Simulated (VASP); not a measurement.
# GaF (Pm-3m) in VASP: further runs

The runs below take GaF through Born charges and dielectric tensor, phonons, elastic constants, evGW quasiparticle levels, with PBE, PBEsol, LDA.

All numbers are computed with VASP 6.6.1; they aren't measurements. Logs are shortened: lines on timing, memory, paths and dates and some standing lists are left out, and cuts for length are marked.

## Step 1: The structure

It takes space group Pm-3m (No. 221, cubic). The conventional cell has a = 3.166 Å, b = 3.166 Å, c = 3.166 Å, α = 90.00°, β = 90.00°, γ = 90.00°. Ga (site symmetry m-3m) is surrounded by 8 F at 2.74 Å. Around F (site symmetry m-3m) lie 8 Ga at 2.74 Å.

The cell was built by a generator and needn't be a form met in nature.

## Step 2: Born charges and dielectric tensor, PBE

The input, INCAR:

```
SYSTEM = GaF
PREC = Accurate
ENCUT = 520
EDIFF = 1E-8
ISMEAR = -1
SIGMA = 0.05
LREAL = .False.
LASPH = .True.
NELM = 60
ALGO = Normal
ISIF = 2
LWAVE = .False.
LCHARG = .False.
GGA = PE
LEPSILON = .True.
IBRION = 8
```

The input, KPOINTS:

```
regular mesh
0
Gamma
  8 8 8
  0 0 0
```

The input, POSCAR:

```
GaF
1.0
    3.1659200000      0.0000000000      0.0000000000
    0.0000000000      3.1659200000      0.0000000000
    0.0000000000      0.0000000000      3.1659200000
Ga F
1 1
Direct
    0.0000000000      0.0000000000      0.0000000000
    0.5000000000      0.5000000000      0.5000000000
```

Potentials or basis: VASP PAW PBE potentials, release 64 (Ga_d, F).

Started as:

```console
cat potpaw_PBE.64/Ga_d/POTCAR potpaw_PBE.64/F/POTCAR > POTCAR
mpirun -np 1 vasp_std > vasp.out
```

OUTCAR:

```text
SYSTEM = GaF
   PREC = Accurate
   ENCUT = 520
   EDIFF = 1E-8
   ISMEAR = -1
   LREAL = .False.
   LASPH = .True.
   NELM = 60
   ISIF = 2
   GGA = PE
   LEPSILON = .True.
   IBRION = 8

 ion  position               nearest neighbor table
   1  0.000  0.000  0.000-
   2  0.500  0.500  0.500-

  LATTYP: Found a simple cubic cell.
 ALAT       =     3.1659200000

  Lattice vectors:

 A1 = (   3.1659200000,   0.0000000000,   0.0000000000)
 A2 = (   0.0000000000,   3.1659200000,   0.0000000000)
 A3 = (   0.0000000000,   0.0000000000,   3.1659200000)

Analysis of symmetry for initial positions (statically):
=====================================================================
 Subroutine PRICEL returns:
 Original cell was already a primitive cell.

 Routine SETGRP: Setting up the symmetry group for a
 simple cubic supercell.

 Subroutine GETGRP returns: Found 48 space group operations
 (whereof 48 operations were pure point group operations)
 out of a pool of 48 trial point group operations.

The static configuration has the point symmetry O_h .

Analysis of symmetry for dynamics (positions and initial velocities):
=====================================================================
 Subroutine PRICEL returns:
 Original cell was already a primitive cell.

 Routine SETGRP: Setting up the symmetry group for a
 simple cubic supercell.

 Subroutine GETGRP returns: Found 48 space group operations
 (whereof 48 operations were pure point group operations)
 out of a pool of 48 trial point group operations.

The dynamic configuration has the point symmetry O_h .

 Subroutine INISYM returns: Found 48 space group operations
 (whereof 48 operations are pure point group operations),
 and found     1 'primitive' translations

----------------------------------------------------------------------------------------

                                     Primitive cell

  volume of cell :      31.7322

  direct lattice vectors                    reciprocal lattice vectors
     3.165920000  0.000000000  0.000000000     0.315863951  0.000000000  0.000000000
     0.000000000  3.165920000  0.000000000     0.000000000  0.315863951  0.000000000
     0.000000000  0.000000000  3.165920000     0.000000000  0.000000000  0.315863951

  length of vectors
     3.165920000  3.165920000  3.165920000     0.315863951  0.315863951  0.315863951

  position of ions in fractional coordinates (direct lattice)
     0.000000000  0.000000000  0.000000000
     0.500000000  0.500000000  0.500000000

  ion indices of the primitive-cell ions
   primitive index   ion index
                 1           1
                 2           2

----------------------------------------------------------------------------------------

 KPOINTS: regular mesh

Automatic generation of k-mesh.
 Grid dimensions read from file:
 generate k-points for:    8    8    8

 Generating k-lattice:

  Cartesian coordinates                     Fractional coordinates (reciprocal lattice)
     0.039482994  0.000000000  0.000000000     0.125000000  0.000000000  0.000000000
     0.000000000  0.039482994  0.000000000     0.000000000  0.125000000  0.000000000
     0.000000000  0.000000000  0.039482994     0.000000000  0.000000000  0.125000000

  Length of vectors
     0.039482994  0.039482994  0.039482994

  Shift w.r.t. Gamma in fractional coordinates (k-lattice)
     0.000000000  0.000000000  0.000000000

 Subroutine IBZKPT returns following result:
 ===========================================

 Found     35 irreducible k-points:

 Following reciprocal coordinates:
            Coordinates               Weight
  0.000000  0.000000  0.000000      1.000000
[... 511 lines left out ...]
  energy-cutoff  :      520.00
  volume of cell :       31.73
      direct lattice vectors                 reciprocal lattice vectors
     3.165920000  0.000000000  0.000000000     0.315863951  0.000000000  0.000000000
     0.000000000  3.165920000  0.000000000     0.000000000  0.315863951  0.000000000
     0.000000000  0.000000000  3.165920000     0.000000000  0.000000000  0.315863951

 POSITION                                       TOTAL-FORCE (eV/Angst)
 -----------------------------------------------------------------------------------
      0.00000      0.00000      0.00000         0.000000      0.000000      0.000000
      1.58296      1.58296      1.58296         0.000000      0.000000      0.000000
 -----------------------------------------------------------------------------------
    total drift:                                0.000000      0.000000     -0.000000

  FREE ENERGIE OF THE ION-ELECTRON SYSTEM (eV)
  ---------------------------------------------------
  free  energy   TOTEN  =        -7.4328810336 eV

  energy  without entropy=       -7.4327817600  energy(sigma->0) =       -7.43283140

 HEAD OF MICROSCOPIC STATIC DIELECTRIC TENSOR (INDEPENDENT PARTICLE, excluding Hartree and local field effects)
 ------------------------------------------------------
           9.119531     0.000000     0.000000
          -0.000000     9.119531    -0.000000
           0.000000     0.000000     9.119531
 ------------------------------------------------------

 Free energy of the ion-electron system (eV)
  ---------------------------------------------------
  ---------------------------------------------------
  free energy    TOTEN  =        -0.71662328 eV

  energy without entropy =       -0.71662328

------------------------ aborting loop because EDIFF is reached ----------------------------------------

--------------------------------------- Ionic step        2  -------------------------------------------

------------------------ aborting loop because EDIFF is reached ----------------------------------------

--------------------------------------- Ionic step        3  -------------------------------------------

------------------------ aborting loop because EDIFF is reached ----------------------------------------

 PIEZOELECTRIC TENSOR FIELD DIRECTION 3  (e Angst)
 -----------------------------------------------------------------------------
    -0.00269  0.00000 -0.00000           ( -0.00003  0.00000  0.00000)
     0.00000 -0.00269  0.00000           (  0.00000 -0.00003 -0.00000)
     0.00000 -0.00000  0.00852           (  0.00000 -0.00000 -0.00004)

 PIEZOELECTRIC TENSOR FIELD DIRECTION 3  (C/m^2)
 -----------------------------------------------------------------------------
    -0.00136  0.00000 -0.00000
     0.00000 -0.00136  0.00000
     0.00000 -0.00000  0.00430

--------------------------------------- Ionic step        4  -------------------------------------------

------------------------ aborting loop because EDIFF is reached ----------------------------------------

[... ionic steps 5 to 6 ...]

--------------------------------------- Ionic step        7  -------------------------------------------

 Free energy of the ion-electron system (eV)
  ---------------------------------------------------
  ---------------------------------------------------
  free energy    TOTEN  =        -0.53504657 eV

  energy without entropy =       -0.53504657

------------------------ aborting loop because EDIFF is reached ----------------------------------------

 INTERNAL STRAIN TENSOR  FOR ION    2  DIRECTION 1   (eV/Angst):
 -----------------------------------------------------------------------------
    -0.01577 -0.00000  0.00000
    -0.00000  0.00748  0.00000
     0.00000  0.00000  0.00748

 MACROSCOPIC STATIC DIELECTRIC TENSOR (including local field effects in DFT)
 ------------------------------------------------------
           8.529370     0.000000     0.000000
          -0.000000     8.529370    -0.000000
           0.000000    -0.000000     8.529370
 ------------------------------------------------------

 PIEZOELECTRIC TENSOR (including local field effects)  for field in x, y, z        (e  Angst)
          XX          YY          ZZ          XY          YZ          ZX
  --------------------------------------------------------------------------------
  x     0.00000     0.00000     0.00000     0.00000     0.00000     0.00000
  y     0.00000     0.00000     0.00000     0.00000     0.00000     0.00000
  z     0.00000     0.00000     0.00000     0.00000     0.00000     0.00000

 PIEZOELECTRIC TENSOR (including local field effects)  for field in x, y, z        (C/m^2)
          XX          YY          ZZ          XY          YZ          ZX
  --------------------------------------------------------------------------------
  x     0.00000     0.00000     0.00000     0.00000     0.00000     0.00000
  y     0.00000     0.00000     0.00000     0.00000     0.00000     0.00000
  z     0.00000     0.00000     0.00000     0.00000     0.00000     0.00000

 BORN EFFECTIVE CHARGES (including local field effects) (in |e|, cummulative output)
 ---------------------------------------------------------------------------------
 ion    1
    1     2.16609     0.00000     0.00000
    2     0.00000     2.16609     0.00000
    3     0.00000    -0.00000     2.16609
 ion    2
    1    -2.16609    -0.00000    -0.00000
    2    -0.00000    -2.16609     0.00000
    3    -0.00000     0.00000    -2.16609

 INTERNAL STRAIN TENSOR FOR ION    2 for displacements in x,y,z  (eV/Angst):
          X           Y           Z          XY          YZ          ZX
  --------------------------------------------------------------------------------
  x     0.00000     0.00000     0.00000     0.00000     0.00000     0.00000
  y     0.00000     0.00000     0.00000     0.00000     0.00000     0.00000
  z     0.00000     0.00000     0.00000     0.00000     0.00000     0.00000

 SECOND DERIVATIVES (NOT SYMMETRIZED)
 ------------------------------------
               1X          1Y          1Z          2X          2Y          2Z
  1X     0.972554    0.000000   -0.000000   -0.972554   -0.000000    0.000000
  1Y     0.000000    0.972554   -0.000000   -0.000000   -0.972554    0.000000
  1Z    -0.000000   -0.000000    0.972554    0.000000    0.000000   -0.972554
  2X    -1.017109   -0.000000    0.000000    1.017109    0.000000   -0.000000
  2Y    -0.000000   -1.017109    0.000000    0.000000    1.017109   -0.000000
  2Z     0.000000    0.000000   -1.017109   -0.000000   -0.000000    1.017109

 Eigenvectors and eigenvalues of the dynamical matrix
 ----------------------------------------------------

   1 f  =    0.036834 THz     0.231437 2PiTHz    1.228661 cm-1     0.152335 meV
             X         Y         Z           dx          dy          dz
      0.000000  0.000000  0.000000    -0.000000   -0.000000    0.890652
      1.582960  1.582960  1.582960     0.000000    0.000000    0.454685
[... 21 lines left out ...]
   6 f/i=    4.061412 THz    25.518605 2PiTHz  135.474126 cm-1    16.796643 meV
             X         Y         Z           dx          dy          dz
      0.000000  0.000000  0.000000     0.000000    0.000000   -0.454685
      1.582960  1.582960  1.582960    -0.000000    0.000000    0.890652

--------------------------------------------------------------------------------------------------------

 MACROSCOPIC STATIC DIELECTRIC TENSOR IONIC CONTRIBUTION
 ------------------------------------------------------
           0.000000     0.000000     0.000000
           0.000000     0.000000     0.000000
           0.000000     0.000000     0.000000
 ------------------------------------------------------

 ELASTIC MODULI CONTR FROM IONIC RELAXATION (kBar)
 Direction    XX          YY          ZZ          XY          YZ          ZX
 --------------------------------------------------------------------------------
 XX           0.0000      0.0000      0.0000      0.0000      0.0000      0.0000
 YY           0.0000      0.0000      0.0000      0.0000      0.0000      0.0000
 ZZ           0.0000      0.0000      0.0000      0.0000      0.0000      0.0000
 XY           0.0000      0.0000      0.0000      0.0000      0.0000      0.0000
 YZ           0.0000      0.0000      0.0000      0.0000      0.0000      0.0000
 ZX           0.0000      0.0000      0.0000      0.0000      0.0000      0.0000
 --------------------------------------------------------------------------------

 PIEZOELECTRIC TENSOR IONIC CONTR  for field in x, y, z        (C/m^2)
          XX          YY          ZZ          XY          YZ          ZX
  --------------------------------------------------------------------------------
  x     0.00000     0.00000     0.00000     0.00000     0.00000     0.00000
  y     0.00000     0.00000     0.00000     0.00000     0.00000     0.00000
  z     0.00000     0.00000     0.00000     0.00000     0.00000     0.00000
```

Run time: 82 s. Hardware: 1 thread of Intel Xeon 6975P-C (Granite Rapids), shared host; peak memory 0.22 GiB.

Results:

- Band gap on the k mesh: 0.34 eV, indirect (least direct gap 1.12 eV)
- Electronic dielectric tensor (diagonal): 8.53
- Born charges (mean of the diagonal): Ga +2.17; F -2.17 e
- Highest phonon frequency at Γ, LO-TO splitting left out: 1 cm⁻¹
- Most unstable mode: 135i cm⁻¹

Phonon frequencies in cm⁻¹ (negative: imaginary):
```
              q point           frequencies
(0.000, 0.000, 0.000)  -135 -135 -135 1 1 1
```

Electronic dielectric tensor:
```
8.53 0.00 0.00
0.00 8.53 0.00
0.00 0.00 8.53
```

Born effective charge tensors (e):
atom 1, Ga
```
2.17 0.00 0.00
0.00 2.17 0.00
0.00 0.00 2.17
```
atom 2, F
```
-2.17  0.00  0.00
 0.00 -2.17  0.00
 0.00  0.00 -2.17
```

Caveat: the gap is small at this level, so the dielectric constant is sensitive to it; some modes are imaginary. As with any semilocal functional, this PBE gap is likely too small.

## Step 3: Phonons, PBEsol

POSCAR is that of step 2.

The input, INCAR.step1:

```
  PREC = Accurate
  ENCUT = 600
  EDIFF = 1E-8
  ISMEAR = -1
  SIGMA = 0.05
  LREAL = F
  LASPH = T
  NELM = 80
  ALGO = Normal
  ISIF = 3
  LWAVE = F
  LCHARG = F
  GGA = PS
  IBRION = 2
  NSW = 40
  EDIFFG = -0.002
```

The input, INCAR.step2:

```
  PREC = Accurate
  ENCUT = 600
  EDIFF = 1E-8
  ISMEAR = -1
  SIGMA = 0.05
  LREAL = F
  LASPH = T
  NELM = 80
  ALGO = Normal
  ISIF = 2
  LWAVE = F
  LCHARG = F
  GGA = PS
  IBRION = 8
  NSW = 1
```

The input, KPOINTS:

```
Automatic mesh
0
Gamma
  6 6 6
```

Potentials or basis: VASP PAW PBE potentials, release 64 (Ga_d, F).

Started as:

```console
cat potpaw_PBE.64/Ga_d/POTCAR potpaw_PBE.64/F/POTCAR > POTCAR
cp INCAR.step1 INCAR
mpirun -np 1 vasp_std > vasp.out
cp CONTCAR POSCAR
cp INCAR.step2 INCAR
mpirun -np 1 vasp_std > vasp.out
```

OUTCAR:

```text
PREC = Accurate
   ENCUT = 600
   EDIFF = 1E-8
   ISMEAR = -1
   LREAL = F
   LASPH = T
   NELM = 80
   ISIF = 2
   GGA = PS
   IBRION = 8
   NSW = 1

 ion  position               nearest neighbor table
   1  0.000  0.000  0.000-
   2  0.500  0.500  0.500-

  LATTYP: Found a simple cubic cell.
 ALAT       =     3.0771942557

  Lattice vectors:

 A1 = (   3.0771942557,   0.0000000000,   0.0000000000)
[... 587 lines left out ...]
 SECOND DERIVATIVES (NOT SYMMETRIZED)
 ------------------------------------
               1X          1Y          1Z          2X          2Y          2Z
  1X     1.011345    0.000000    0.000000   -1.011345   -0.000000    0.000000
  1Y     0.000000    1.011345    0.000000   -0.000000   -1.011345   -0.000000
  1Z     0.000000    0.000000    1.011345   -0.000000   -0.000000   -1.011345
  2X    -0.954968    0.000000    0.000000    0.954968    0.000000    0.000000
  2Y     0.000000   -0.954968    0.000000    0.000000    0.954968    0.000000
  2Z     0.000000    0.000000   -0.954968    0.000000    0.000000    0.954968

 Eigenvectors and eigenvalues of the dynamical matrix
 ----------------------------------------------------

   1 f  =    0.047572 THz     0.298904 2PiTHz    1.586831 cm-1     0.196742 meV
             X         Y         Z           dx          dy          dz
      0.000000  0.000000  0.000000    -0.702360   -0.516868   -0.124568
      1.538597  1.538597  1.538597    -0.377380   -0.277715   -0.066931
[... 21 lines left out ...]
   6 f/i=    3.979013 THz    25.000873 2PiTHz  132.725572 cm-1    16.455866 meV
             X         Y         Z           dx          dy          dz
      0.000000  0.000000  0.000000     0.000000   -0.000000   -0.473309
      1.538597  1.538597  1.538597     0.000000    0.000000    0.880897

--------------------------------------------------------------------------------------------------------

 ELASTIC MODULI CONTR FROM IONIC RELAXATION (kBar)
 Direction    XX          YY          ZZ          XY          YZ          ZX
 --------------------------------------------------------------------------------
 XX           0.0000      0.0000      0.0000      0.0000      0.0000      0.0000
 YY           0.0000      0.0000      0.0000      0.0000      0.0000      0.0000
 ZZ           0.0000      0.0000      0.0000      0.0000      0.0000      0.0000
 XY           0.0000      0.0000      0.0000      0.0000      0.0000      0.0000
 YZ           0.0000      0.0000      0.0000      0.0000      0.0000      0.0000
 ZX           0.0000      0.0000      0.0000      0.0000      0.0000      0.0000
 --------------------------------------------------------------------------------
```

OUTCAR.step1:

```text
PREC = Accurate
   ENCUT = 600
   EDIFF = 1E-8
   ISMEAR = -1
   LREAL = F
   LASPH = T
   NELM = 80
   ISIF = 3
   GGA = PS
   IBRION = 2
   NSW = 40
   EDIFFG = -0.002

[... 348 lines left out ...]
      1     -19.3948      2.00000
      2     -11.0650      2.00000
      3     -11.0650      2.00000
      4     -10.8519      2.00000
      5     -10.8519      2.00000
      6     -10.8519      2.00000
      7      -3.1061      2.00000
      8      -0.6179      2.00000
      9      -0.6179      2.00000
     10      -0.6179      2.00000
     11      12.0531      0.00000
     12      12.0531      0.00000
     13      12.0531      0.00000
     14      12.9879      0.00000
[... 350 lines left out ...]
  FREE ENERGIE OF THE ION-ELECTRON SYSTEM (eV)
  ---------------------------------------------------
  free  energy   TOTEN  =        -7.9110210464 eV

  energy  without entropy=       -7.9101364157  energy(sigma->0) =       -7.91057873

 reached required accuracy - stopping structural energy minimisation
```

OSZICAR.step1:

```text
N       E                     dE             d eps       ncg     rms          rms(c)
DAV:   1     0.143413985570E+03    0.14341E+03   -0.11795E+04   560   0.253E+03
DAV:   2     0.343445199655E+01   -0.13998E+03   -0.13373E+03   634   0.424E+02
DAV:   3    -0.861341033585E+01   -0.12048E+02   -0.12008E+02   626   0.109E+02
[... 51 lines left out ...]
DAV:   4    -0.791102154649E+01    0.50504E-05   -0.39797E-06   694   0.296E-02    0.278E-03
DAV:   5    -0.791102107021E+01    0.47628E-06   -0.66015E-07   702   0.128E-02    0.729E-04
DAV:   6    -0.791102105790E+01    0.12315E-07   -0.33949E-08   528   0.178E-03    0.164E-04
DAV:   7    -0.791102104656E+01    0.11341E-07   -0.33263E-09   286   0.854E-04    0.107E-05
DAV:   8    -0.791102104639E+01    0.17053E-09   -0.59703E-10   280   0.266E-04
   5 F= -.79110210E+01 E0= -.79105787E+01  d E =-.337209E-05
```

Wall time 61 s (1 thread of Intel Xeon 6975P-C (Granite Rapids), shared host); peak memory 0.21 GiB.

What came out:

* Relaxed volume: 14.57 Å³/atom
* Relaxed cell: a = 3.077 Å, b = 3.077 Å, c = 3.077 Å, α = 90.00°, β = 90.00°, γ = 90.00°
* Space group after relaxing (to 0.05 Å): Pm-3m (No. 221)
* Highest phonon frequency at Γ, LO-TO splitting left out: 2 cm⁻¹
* Most unstable mode: 133i cm⁻¹

The path:
```tsv
step	energy change (eV)	largest force (eV/Å)	pressure (GPa)	volume (Å³)
1	0.0000	0.0000	-3.79	31.73
2	-0.0297	0.0000	-1.66	30.04
3	-0.0345	0.0000	-0.05	29.17
4	-0.0345	0.0000	0.05	29.12
5	-0.0345	0.0000	0.01	29.14
```

Final structure:
```
CELL_PARAMETERS angstrom
3.07719 0.00000 0.00000
0.00000 3.07719 0.00000
0.00000 0.00000 3.07719
ATOMIC_POSITIONS crystal
Ga 0.00000 0.00000 0.00000
F 0.50000 0.50000 0.50000
```

Phonon frequencies in cm⁻¹ (negative: imaginary):
| q point | frequencies |
| --- | --- |
| (0.000, 0.000, 0.000) | -133 -133 -133 2 2 2 |

Caveat: some modes are imaginary; the PAW data sets were made with another functional, which shifts forces and pressure a little.

(Part 1 of 2 ends here.)
